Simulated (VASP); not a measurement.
# RbSnICl2 with AM05: from relaxation to properties, part 4 of 6

Aim: relax RbSnICl2, then compute properties on the relaxed cell. The cell is invented: it takes the structure of a Materials Project entry for RbSnBr3 (space group 1 there), with some of its atoms replaced by other elements, volume scaled by an estimate. It may not be a known or stable phase.

VASP 6.6.1; AM05; plane waves and PAW (I, Sn_d, Rb_sv, Cl); invented cell.

So far, gap on the k-mesh (eV): step 3 (full relaxation (AM05)) 2.07.

## Step 7: Density of states (AM05)

Here the states are counted by energy and projected on the atoms. The mesh is finer than in the run before.

Contents of INCAR:

```
SYSTEM = RbSnICl2
PREC = Accurate
ENCUT = 400
EDIFF = 1E-06
NELM = 100
ISMEAR = -5
SIGMA = 0.05
LREAL = .FALSE.
ALGO = Normal
GGA = AM
NBANDS = 37
LORBIT = 11
LWAVE = .FALSE.
LCHARG = .FALSE.
KPAR = 2
NEDOS = 2001
```

Contents of POSCAR:

```
RbSnICl2
1.0
    5.6648714335     -0.0845865051      0.0509770855
   -0.1164479863      6.2471443144      0.0573800655
   -0.0515115932     -0.2208488472      5.6650650366
I Sn Rb Cl
1 1 1 2
Direct
    0.4958486203      0.9745628223      0.5157972471
    0.4794662075      0.4755166829      0.5009945316
    0.9754371653      0.1375808147      0.0034817219
    0.4841416124      0.4424240539      0.0407683809
    0.0187613944      0.4412396261      0.5087611186
```

Contents of KPOINTS:

```
Automatic mesh
0
Gamma
5 5 5
0 0 0
```

The projector-augmented-wave data sets are I, Sn_d, Rb_sv and Cl (PBE family, release 64).

Launch:

```console
$ mpirun -np 2 vasp_std
```

Output:

```text
[... set-up lines as in an earlier step ...]
 entering main loop
       N       E                     dE             d eps       ncg     rms          rms(c)
DAV:   1     0.326939850901E+03    0.32694E+03   -0.16084E+04  4670   0.933E+02
DAV:   2     0.286822317143E+02   -0.29826E+03   -0.27958E+03  5414   0.247E+02
DAV:   3    -0.141741635101E+02   -0.42856E+02   -0.42326E+02  5674   0.102E+02
DAV:   4    -0.167021217749E+02   -0.25280E+01   -0.25212E+01  7196   0.248E+01
DAV:   5    -0.167440003830E+02   -0.41879E-01   -0.41855E-01  6440   0.263E+00    0.607E+00
DAV:   6    -0.161812001919E+02    0.56280E+00   -0.83061E-01  6836   0.490E+00    0.365E+00
DAV:   7    -0.161596860892E+02    0.21514E-01   -0.35667E-01  6447   0.233E+00    0.163E+00
DAV:   8    -0.161755366122E+02   -0.15851E-01   -0.45438E-02  5316   0.120E+00    0.229E-01
DAV:   9    -0.161775338465E+02   -0.19972E-02   -0.67234E-03  6319   0.461E-01    0.127E-01
DAV:  10    -0.161795075979E+02   -0.19738E-02   -0.18309E-03  5182   0.167E-01    0.651E-02
DAV:  11    -0.161802285839E+02   -0.72099E-03   -0.65758E-04  5692   0.122E-01    0.269E-02
DAV:  12    -0.161802640578E+02   -0.35474E-04   -0.51911E-05  6183   0.300E-02    0.158E-02
DAV:  13    -0.161802844137E+02   -0.20356E-04   -0.14381E-05  5207   0.154E-02    0.490E-03
DAV:  14    -0.161802859035E+02   -0.14898E-05   -0.10462E-06  5199   0.528E-03    0.272E-03
DAV:  15    -0.161802867187E+02   -0.81519E-06   -0.72672E-07  4210   0.383E-03
   1 F= -.16180287E+02 E0= -.16180287E+02  d E =0.000000E+00
```

Wall time 2.2 min (2 MPI ranks of AMD EPYC 9R14 (Zen 4), shared host); peak memory 0.85 GiB; 4.4 min of CPU time.

From OUTCAR (step 7):

```text
   k-points           NKPTS =     63   k-points in BZ     NKDIM =     63   number of bands    NBANDS=     37

   NELECT =      44.0000    total number of electrons

 E-fermi :   1.1538

 k-point     1 :       0.0000    0.0000    0.0000
  band No.  band energies     occupation
    ...
     18      -1.3478      2.00000
     19      -1.3193      2.00000
     20      -0.8465      2.00000
     21      -0.2998      2.00000
     22      -0.2945      2.00000
     23       4.5406      0.00000
     24       6.2228      0.00000
     25       6.2463      0.00000
     26       6.4088      0.00000
     27       6.6009      0.00000
    ...

  Total       -0.1066060      0.4803954     -0.1141411     -0.0006369      0.0193894      0.0098498
  in kB       -0.8518091      3.8384811     -0.9120160     -0.0050888      0.1549265      0.0787026
  external PRESSURE =       0.6915520 kB  Pullay stress =       0.0000000 kB

 POSITION                                       TOTAL-FORCE (eV/Angst)
 -----------------------------------------------------------------------------------
      2.66886      5.93238      3.00322        -0.006130     -0.005102     -0.001621
      2.63493      2.81942      2.88989         0.010793     -0.005511      0.022134
      5.50953      0.77621      0.07734         0.001619     -0.000419     -0.008847
      2.68898      2.71393      0.28102         0.003233      0.004245     -0.012118
      0.02869      2.64254      2.90844        -0.009516      0.006787      0.000452
 -----------------------------------------------------------------------------------
    total drift:                               -0.000456     -0.000527     -0.000292

  FREE ENERGIE OF THE ION-ELECTRON SYSTEM (eV)
  ---------------------------------------------------
  free  energy   TOTEN  =       -16.1802867187 eV

  energy  without entropy=      -16.1802867187  energy(sigma->0) =      -16.18028672

[... 6 parts as in an earlier step ...]

[... 10 further parts left out ...]
```

This step gave:

- irreducible k points: 63
- free energy (TOTEN): -16.18 eV
- Fermi energy: 1.154 eV
- pressure: 0.06916 GPa
- valence top at k: -0.4, -0.4, 0.4
- conduction bottom at k: 0.4, -0.4, 0.4
- least direct gap at k: 0.4, -0.4, 0.4
- gap on the k-mesh: 1.986 eV
- least direct gap on the k-mesh: 1.991 eV

The density of states has structure finer than the step of the table below, so its rows give means over 0.5 eV, whole bins alone (the curve runs from -12.0 to 6.13 eV). Peaks (eV: height): total -10.51: 191; Rb p -10.51: 168.

States under -12.0 eV and over 6.1 eV are left out; flat bands give spikes narrower than the energy grid, so sums over such rows miss the true count of states. The density of states by energy, zero at the valence-band top; means over each step; values in states/eV/cell:

| energy (eV) | total | Rb p |
| --- | --- | --- |
| -11.0 | 0 | 0 |
| -10.5 | 19.1 | 16.8 |
| -10.0 | 0 | 0 |
| -9.5 | 0 | 0 |
| -9.0 | 0 | 0 |
| -8.5 | 0 | 0 |
| -8.0 | 0 | 0 |
| -7.5 | 0.501 | 2.1e-4 |
| -7.0 | 1.90 | 6.7e-4 |
| -6.5 | 1.38 | 4.6e-4 |
| -6.0 | 0.251 | 0 |
| -5.5 | 0.00177 | 0 |
| -5.0 | 0 | 0 |
| -4.5 | 0.881 | 0.00209 |
| -4.0 | 2.83 | 0.00593 |
| -3.5 | 3.34 | 0.0120 |
| -3.0 | 6.32 | 0.0295 |
| -2.5 | 10.6 | 0.0413 |
| -2.0 | 1.80 | 0.00346 |
| -1.5 | 7.49 | 0.0146 |
| -1.0 | 1.33 | 7.7e-4 |
| -0.5 | 1.25 | 2.8e-4 |
| 0.0 | 0.219 | 0 |
| 0.5 | 0 | 0 |
| 1.0 | 0 | 0 |
| 1.5 | 0 | 0 |
| 2.0 | 0.613 | 0 |
| 2.5 | 2.25 | 0.00123 |
| 3.0 | 1.86 | 0.00169 |
| 3.5 | 1.57 | 0.00257 |
| 4.0 | 2.74 | 0.00614 |
| 4.5 | 2.73 | 0.0101 |
| 5.0 | 4.34 | 0.0243 |
| 5.5 | 2.90 | 0.0200 |

The gap on this mesh is 1.99 eV, over the 1.04 eV of the band run, since this mesh misses a band edge.

## Step 8: Dielectric tensor and Born charges (AM05)

The response to a static field gives the electronic dielectric tensor and the Born charges. It needs tightly converged orbitals, hence the small EDIFF.

Contents of INCAR:

```
SYSTEM = RbSnICl2
PREC = Accurate
ENCUT = 400
EDIFF = 1E-08
NELM = 100
ISMEAR = 0
SIGMA = 0.01
LREAL = .FALSE.
ALGO = Normal
GGA = AM
NBANDS = 28
LORBIT = 11
LWAVE = .FALSE.
LCHARG = .FALSE.
KPAR = 2
LEPSILON = .TRUE.
```

POSCAR is that of step 7.

Contents of KPOINTS:

```
Automatic mesh
0
Gamma
4 4 4
0 0 0
```

Launch:

```console
$ mpirun -np 2 vasp_std
```

Output:

```text
[... set-up lines as in an earlier step ...]
 entering main loop
       N       E                     dE             d eps       ncg     rms          rms(c)
DAV:   1     0.342390849743E+03    0.34239E+03   -0.16722E+04  2024   0.124E+03
DAV:   2     0.260174436123E+02   -0.31637E+03   -0.30660E+03  2444   0.297E+02
DAV:   3    -0.144265121654E+02   -0.40444E+02   -0.39989E+02  2444   0.122E+02
DAV:   4    -0.166658986217E+02   -0.22394E+01   -0.22310E+01  3220   0.290E+01
DAV:   5    -0.167100307445E+02   -0.44132E-01   -0.44100E-01  2868   0.317E+00    0.599E+00
DAV:   6    -0.161369827195E+02    0.57305E+00   -0.11278E+00  3024   0.652E+00    0.366E+00
DAV:   7    -0.161129118529E+02    0.24071E-01   -0.40952E-01  2768   0.303E+00    0.158E+00
DAV:   8    -0.161284831843E+02   -0.15571E-01   -0.47631E-02  2336   0.151E+00    0.254E-01
DAV:   9    -0.161319296180E+02   -0.34464E-02   -0.77597E-03  2808   0.551E-01    0.126E-01
DAV:  10    -0.161336594980E+02   -0.17299E-02   -0.15753E-03  2240   0.195E-01    0.669E-02
DAV:  11    -0.161344745720E+02   -0.81507E-03   -0.73768E-04  2620   0.157E-01    0.236E-02
DAV:  12    -0.161345121819E+02   -0.37610E-04   -0.54916E-05  2728   0.366E-02    0.136E-02
DAV:  13    -0.161345353171E+02   -0.23135E-04   -0.19628E-05  2480   0.246E-02    0.473E-03
DAV:  14    -0.161345365692E+02   -0.12521E-05   -0.14456E-06  2692   0.628E-03    0.432E-03
DAV:  15    -0.161345374887E+02   -0.91954E-06   -0.83892E-07  2248   0.537E-03    0.850E-04
DAV:  16    -0.161345375689E+02   -0.80225E-07   -0.97120E-08  2520   0.173E-03    0.936E-04
DAV:  17    -0.161345375575E+02    0.11406E-07   -0.15214E-08  1844   0.677E-04    0.227E-04
DAV:  18    -0.161345375577E+02   -0.16735E-09   -0.26030E-09  1632   0.373E-04
   1 F= -.16134538E+02 E0= -.16134538E+02  d E =-.118071E-23
 Linear response reoptimize wavefunctions to high precision
DAV:   1    -0.161345375620E+02   -0.42633E-08   -0.68748E-10  1512   0.198E-04
DAV:   2    -0.161345375620E+02   -0.72760E-10   -0.15112E-10  1396   0.897E-05
 Linear response G [H, r] |phi>, progress :
  Direction:   1
       N       E                     dE             d eps       ncg     rms
RMM:   1    -0.119389146042E+03   -0.11939E+03    0.10887E+03  2775   0.237E+02
RMM:   2    -0.153502990636E+03   -0.34114E+02   -0.12844E+02  4055   0.473E+01
RMM:   3    -0.154950378834E+03   -0.14474E+01   -0.69739E+00  4326   0.135E+01
RMM:   4    -0.155052739671E+03   -0.10236E+00   -0.76162E-01  4629   0.427E+00
RMM:   5    -0.155077005031E+03   -0.24265E-01   -0.20149E-01  4897   0.159E+00
RMM:   6    -0.155080826105E+03   -0.38211E-02   -0.54016E-02  5022   0.773E-01
RMM:   7    -0.155082768739E+03   -0.19426E-02   -0.17461E-02  5173   0.400E-01
RMM:   8    -0.155083793770E+03   -0.10250E-02   -0.80131E-03  5240   0.243E-01
RMM:   9    -0.155084029966E+03   -0.23620E-03   -0.88945E-03  5265   0.146E-01
RMM:  10    -0.155084368157E+03   -0.33819E-03   -0.14611E-03  5332   0.956E-02
RMM:  11    -0.155084462797E+03   -0.94640E-04   -0.17292E-06  5182   0.610E-02
RMM:  12    -0.155084434811E+03    0.27986E-04   -0.49891E-04  5201   0.406E-02
RMM:  13    -0.155084504377E+03   -0.69565E-04   -0.14320E-03  5003   0.272E-02
RMM:  14    -0.155084501622E+03    0.27541E-05   -0.77444E-05  4843   0.189E-02
RMM:  15    -0.155084517998E+03   -0.16376E-04   -0.56880E-04  4829   0.137E-02
RMM:  16    -0.155084524064E+03   -0.60657E-05   -0.32716E-04  4826   0.103E-02
RMM:  17    -0.155084530849E+03   -0.67856E-05    0.62249E-06  4798   0.814E-03
RMM:  18    -0.155084543135E+03   -0.12286E-04   -0.18476E-04  4829   0.663E-03
RMM:  19    -0.155084541055E+03    0.20804E-05    0.20100E-04  4755   0.563E-03
RMM:  20    -0.155084537223E+03    0.38316E-05    0.26266E-06  4768   0.507E-03
RMM:  21    -0.155084538698E+03   -0.14749E-05   -0.77018E-05  4689   0.465E-03
RMM:  22    -0.155084536367E+03    0.23308E-05    0.20224E-04  4600   0.441E-03
RMM:  23    -0.155084538368E+03   -0.20008E-05    0.19557E-04  4491   0.419E-03
RMM:  24    -0.155084531939E+03    0.64290E-05    0.16533E-04  4411   0.406E-03
RMM:  25    -0.155084539516E+03   -0.75772E-05    0.23369E-04  4337   0.397E-03
RMM:  26    -0.155084536154E+03    0.33618E-05    0.74329E-05  4285   0.392E-03
 Linear response G [H, r] |phi>, progress :
  Direction:   2
       N       E                     dE             d eps       ncg     rms
RMM:   1    -0.119438722460E+03   -0.11944E+03    0.10651E+03  2801   0.236E+02
RMM:   2    -0.161031514925E+03   -0.41593E+02   -0.13472E+02  4143   0.459E+01
RMM:   3    -0.161958651243E+03   -0.92714E+00   -0.57751E+00  4210   0.127E+01
RMM:   4    -0.162086075815E+03   -0.12742E+00   -0.72309E-01  4666   0.396E+00
RMM:   5    -0.162112846772E+03   -0.26771E-01   -0.23107E-01  4817   0.155E+00
RMM:   6    -0.162114777181E+03   -0.19304E-02   -0.60740E-02  5026   0.716E-01
RMM:   7    -0.162116396418E+03   -0.16192E-02   -0.12302E-02  5144   0.378E-01
RMM:   8    -0.162117445380E+03   -0.10490E-02   -0.53734E-03  5278   0.212E-01
RMM:   9    -0.162118856365E+03   -0.14110E-02   -0.17962E-02  5293   0.126E-01
RMM:  10    -0.162118476029E+03    0.38034E-03   -0.18249E-03  5362   0.776E-02
RMM:  11    -0.162117719945E+03    0.75608E-03    0.19974E-03  5275   0.499E-02
RMM:  12    -0.162118166369E+03   -0.44642E-03   -0.55187E-04  5215   0.327E-02
RMM:  13    -0.162118575152E+03   -0.40878E-03    0.47262E-04  5055   0.224E-02
RMM:  14    -0.162118321437E+03    0.25372E-03   -0.57034E-04  4908   0.156E-02
RMM:  15    -0.162118141154E+03    0.18028E-03    0.13387E-04  4858   0.114E-02
RMM:  16    -0.162118357537E+03   -0.21638E-03   -0.10143E-03  4889   0.854E-03
RMM:  17    -0.162118270198E+03    0.87339E-04    0.41767E-04  4843   0.686E-03
RMM:  18    -0.162118241163E+03    0.29035E-04   -0.70264E-05  4746   0.573E-03
RMM:  19    -0.162118286979E+03   -0.45816E-04   -0.56924E-04  4645   0.499E-03
RMM:  20    -0.162118314293E+03   -0.27314E-04   -0.38674E-04  4616   0.451E-03
RMM:  21    -0.162118266615E+03    0.47678E-04   -0.39709E-04  4526   0.417E-03
RMM:  22    -0.162118282952E+03   -0.16337E-04   -0.20471E-04  4513   0.395E-03
RMM:  23    -0.162118293335E+03   -0.10383E-04   -0.57223E-04  4448   0.380E-03
RMM:  24    -0.162118274771E+03    0.18563E-04    0.79644E-06  4394   0.369E-03
RMM:  25    -0.162118267253E+03    0.75187E-05   -0.18906E-04  4329   0.363E-03
 Linear response G [H, r] |phi>, progress :
  Direction:   3
       N       E                     dE             d eps       ncg     rms
RMM:   1    -0.118646350030E+03   -0.11865E+03    0.10962E+03  2763   0.237E+02
RMM:   2    -0.153502116552E+03   -0.34856E+02   -0.12831E+02  4046   0.473E+01
[...]
RMM:   6    -0.218989227661E+01   -0.12116E-01   -0.97010E-03  4747   0.299E-01    0.717E-02
RMM:   7    -0.219813899923E+01   -0.82467E-02   -0.34467E-03  4687   0.138E-01    0.273E-02
RMM:   8    -0.220003836206E+01   -0.18994E-02   -0.15667E-03  4644   0.710E-02    0.110E-02
[... 11 lines left out ...]
RMM:  20    -0.220034348275E+01   -0.80529E-06   -0.26107E-05  4243   0.753E-04    0.699E-05
RMM:  21    -0.220034089536E+01    0.25874E-05   -0.14512E-05  4178   0.614E-04    0.155E-04
RMM:  22    -0.220034256121E+01   -0.16658E-05   -0.14367E-05  4030   0.512E-04    0.178E-04
RMM:  23    -0.220034274160E+01   -0.18039E-06   -0.85880E-06  4006   0.447E-04    0.953E-05
RMM:  24    -0.220034430679E+01   -0.15652E-05   -0.11694E-05  3896   0.395E-04    0.347E-05
RMM:  25    -0.220034407882E+01    0.22798E-06   -0.11665E-05  3489   0.349E-04    0.467E-05
RMM:  26    -0.220034463151E+01   -0.55269E-06   -0.87499E-06  3464   0.329E-04    0.226E-05
RMM:  27    -0.220034537330E+01   -0.74180E-06   -0.16838E-05  3540   0.316E-04    0.270E-05
RMM:  28    -0.220034531075E+01    0.62553E-07   -0.12444E-05  3179   0.298E-04    0.405E-05
RMM:  29    -0.220034523544E+01    0.75306E-07   -0.15600E-05  3049   0.289E-04    0.192E-05
RMM:  30    -0.220034513904E+01    0.96403E-07   -0.11066E-05  2964   0.283E-04    0.231E-05
RMM:  31    -0.220034524256E+01   -0.10352E-06   -0.14011E-05  2918   0.279E-04    0.206E-05
RMM:  32    -0.220034499563E+01    0.24693E-06   -0.96094E-06  2896   0.276E-04    0.161E-05
RMM:  33    -0.220034538411E+01   -0.38848E-06   -0.16013E-05  2867   0.274E-04    0.156E-05
RMM:  34    -0.220034492121E+01    0.46291E-06   -0.86221E-06  2857   0.272E-04    0.160E-05
RMM:  35    -0.220034515412E+01   -0.23292E-06   -0.11392E-05  2832   0.270E-04    0.158E-05
 change of polarisation eV/A/(eV/A) component  1 :     4.056    -0.524    -0.045
 dielectric tensor                  component  1 :     4.660    -0.473    -0.040
 Linear response to external field, progress :
  Direction:   2
       N       E                     dE             d eps       ncg     rms          rms(c)
RMM:   1    -0.636788254072E+01   -0.63679E+01   -0.42856E+01  3301   0.768E+00
RMM:   2    -0.871610438040E+01   -0.23482E+01   -0.33415E-01  4135   0.192E+00    0.482E+00
RMM:   3    -0.849338433746E+01    0.22272E+00   -0.41465E-01  3460   0.294E+00    0.260E+00
RMM:   4    -0.874628848953E+01   -0.25290E+00   -0.39875E-01  3855   0.296E+00    0.793E-01
RMM:   5    -0.886598230328E+01   -0.11969E+00   -0.28102E-02  4107   0.866E-01    0.176E-01
RMM:   6    -0.889034901098E+01   -0.24367E-01   -0.35730E-03  4606   0.277E-01    0.883E-02
RMM:   7    -0.890022776917E+01   -0.98788E-02   -0.48224E-04  4270   0.109E-01    0.215E-02
RMM:   8    -0.890298922153E+01   -0.27615E-02   -0.27795E-04  4442   0.576E-02    0.864E-03
RMM:   9    -0.890363738567E+01   -0.64816E-03   -0.58688E-04  4623   0.311E-02    0.527E-03
RMM:  10    -0.890361340096E+01    0.23985E-04    0.79377E-05  4861   0.154E-02    0.143E-03
RMM:  11    -0.890350298121E+01    0.11042E-03   -0.92450E-05  5025   0.812E-03    0.107E-03
RMM:  12    -0.890354327781E+01   -0.40297E-04    0.74509E-05  4868   0.501E-03    0.582E-04
RMM:  13    -0.890349416427E+01    0.49114E-04   -0.35497E-05  5095   0.316E-03    0.230E-04
RMM:  14    -0.890348932940E+01    0.48349E-05    0.39818E-05  5027   0.201E-03    0.116E-04
RMM:  15    -0.890349122117E+01   -0.18918E-05   -0.12991E-05  5181   0.133E-03    0.803E-05
RMM:  16    -0.890349042732E+01    0.79385E-06    0.13024E-05  4704   0.907E-04    0.521E-05
RMM:  17    -0.890349190318E+01   -0.14759E-05   -0.11250E-05  4533   0.664E-04    0.149E-05
RMM:  18    -0.890349174160E+01    0.16158E-06    0.76084E-06  4353   0.502E-04    0.329E-05
RMM:  19    -0.890349202812E+01   -0.28652E-06   -0.41865E-06  4145   0.406E-04    0.146E-05
RMM:  20    -0.890349214070E+01   -0.11258E-06    0.32804E-06  3996   0.343E-04    0.828E-06
 change of polarisation eV/A/(eV/A) component  2 :    -0.518    16.673    -0.159
 dielectric tensor                  component  2 :    -0.467    16.046    -0.144
 Linear response to external field, progress :
  Direction:   3
       N       E                     dE             d eps       ncg     rms          rms(c)
RMM:   1    -0.177896725138E+01   -0.17790E+01   -0.66377E+00  3523   0.776E+00
RMM:   2    -0.228689282738E+01   -0.50793E+00   -0.24511E-01  4244   0.185E+00    0.283E+00
RMM:   3    -0.207584460872E+01    0.21105E+00   -0.33516E-01  3671   0.232E+00    0.139E+00
RMM:   4    -0.211239583525E+01   -0.36551E-01   -0.24171E-01  4017   0.204E+00    0.553E-01
RMM:   5    -0.216336922642E+01   -0.50973E-01   -0.50545E-02  4123   0.695E-01    0.135E-01
RMM:   6    -0.217404054268E+01   -0.10671E-01   -0.12698E-02  4733   0.300E-01    0.716E-02
RMM:   7    -0.218203168419E+01   -0.79911E-02   -0.36466E-03  4695   0.139E-01    0.275E-02
RMM:   8    -0.218396458199E+01   -0.19329E-02   -0.17437E-03  4665   0.714E-02    0.109E-02
RMM:   9    -0.218434546536E+01   -0.38088E-03   -0.93361E-04  4904   0.409E-02    0.561E-03
RMM:  10    -0.218439655868E+01   -0.51093E-04   -0.62850E-04  4922   0.250E-02    0.303E-03
RMM:  11    -0.218428712960E+01    0.10943E-03    0.19263E-05  5063   0.161E-02    0.143E-03
RMM:  12    -0.218430260681E+01   -0.15477E-04   -0.34702E-04  5181   0.107E-02    0.876E-04
RMM:  13    -0.218428069641E+01    0.21910E-04   -0.26529E-04  5268   0.740E-03    0.498E-04
RMM:  14    -0.218424932161E+01    0.31375E-04   -0.80129E-05  5177   0.507E-03    0.350E-04
RMM:  15    -0.218424083660E+01    0.84850E-05    0.68339E-05  5211   0.350E-03    0.138E-04
RMM:  16    -0.218425442560E+01   -0.13589E-04   -0.54510E-05  4779   0.245E-03    0.808E-05
RMM:  17    -0.218425111720E+01    0.33084E-05   -0.10228E-05  4814   0.183E-03    0.660E-05
RMM:  18    -0.218425466987E+01   -0.35527E-05   -0.41585E-05  4533   0.131E-03    0.292E-05
RMM:  19    -0.218425415918E+01    0.51070E-06   -0.18906E-05  4416   0.103E-03    0.207E-05
RMM:  20    -0.218425429425E+01   -0.13507E-06   -0.19265E-05  4283   0.797E-04    0.133E-05
RMM:  21    -0.218425269226E+01    0.16020E-05    0.28373E-06  4157   0.658E-04    0.108E-05
RMM:  22    -0.218425302828E+01   -0.33601E-06    0.26418E-06  4051   0.549E-04    0.143E-05
RMM:  23    -0.218425160122E+01    0.14271E-05    0.10897E-05  3863   0.476E-04    0.463E-05
RMM:  24    -0.218425419228E+01   -0.25911E-05   -0.16607E-05  3620   0.416E-04    0.440E-05
RMM:  25    -0.218425332002E+01    0.87226E-06   -0.58016E-06  3492   0.379E-04    0.657E-05
RMM:  26    -0.218425275809E+01    0.56193E-06   -0.62416E-06  3423   0.353E-04    0.848E-05
RMM:  27    -0.218425224777E+01    0.51032E-06    0.73986E-07  3304   0.336E-04    0.102E-04
RMM:  28    -0.218425217472E+01    0.73041E-07   -0.13650E-06  3180   0.321E-04    0.104E-04
RMM:  29    -0.218425229470E+01   -0.11998E-06    0.42012E-08  3101   0.311E-04    0.107E-04
RMM:  30    -0.218425216870E+01    0.12600E-06   -0.49808E-07  3057   0.303E-04    0.110E-04
 change of polarisation eV/A/(eV/A) component  3 :    -0.045    -0.168     4.025
 dielectric tensor                  component  3 :    -0.041    -0.152     4.632
 Born effective charges drift removed
```

The job ended after 23 min (2 MPI ranks; peak memory 1.1 GiB).

## Going back: too coarse a k mesh for the dielectric tensor

The dielectric tensor of the dielectric run in step 8 comes from a 4×4×4 mesh. It converges far more slowly with the k mesh than the energy does, because the transitions with the least energy weigh most and often lie in a small part of the zone. VASP doesn't warn of that, so only denser meshes can show it.

The rerun has a denser mesh. Changes to INCAR:

```diff
-KPAR = 2
```

KPOINTS:

```
Automatic mesh
0
Gamma
16 16 16
0 0 0
```

The runs side by side:

| run | k mesh | ε∞ xx | ε∞ yy | ε∞ zz | wall time |
| --- | --- | --- | --- | --- | --- |
| first run | 4×4×4 | 4.660 | 16.046 | 4.632 | 23 min |
| the same again | 4×4×4 | 4.660 | 16.046 | 4.632 | 3.5 min (on 32 ranks) |
| test | 6×6×6 | 4.158 | 11.535 | 4.139 | 8.8 min (on 32 ranks) |
| test | 8×8×8 | 4.049 | 9.871 | 4.033 | 19 min (on 32 ranks) |
| test | 12×12×12 | 4.019 | 8.837 | 4.004 | 89 min (on 8 ranks) |
| rerun | 16×16×16 | 4.017 | 8.633 | 4.002 | 4.3 h |

The series hasn't fully settled: in its last step ε∞ yy goes from 8.837 to 8.633 (-2.3 %), so the rerun's values aren't final. The first run was on 2 MPI ranks of AMD EPYC 9R14 (Zen 4), shared host. The new runs used another build of VASP 6.6.1, and the rerun was on 4 MPI ranks of AMD EPYC (Zen 3) in a virtual machine, shared host.

ε∞ xx goes from 4.660 to 4.017 (-13.8 %), ε∞ yy goes from 16.046 to 8.633 (-46.2 %) and ε∞ zz goes from 4.632 to 4.002 (-13.6 %). The new values replace the first ones. Whatever else rests on the first run is still printed as it gave it, and may be off too.

(Part 4 of 6 ends here.)

[Lines on the potential files, build, host, timing and source positions are cut from VASP's logs without a mark.]

[Logs are printed without paths, hosts, clocks, repeated set-up lines and the standing remarks that a program may print on its own settings, such as how far it seeks lower states.]

[Hosts, paths, dates, database ids (printed as entryN), source tags and the programs' standing remarks are cut or masked in the printed files.]

[In band tables of VASP the shares of atoms and orbitals are scaled to a sum of 1 inside the atoms' spheres.]
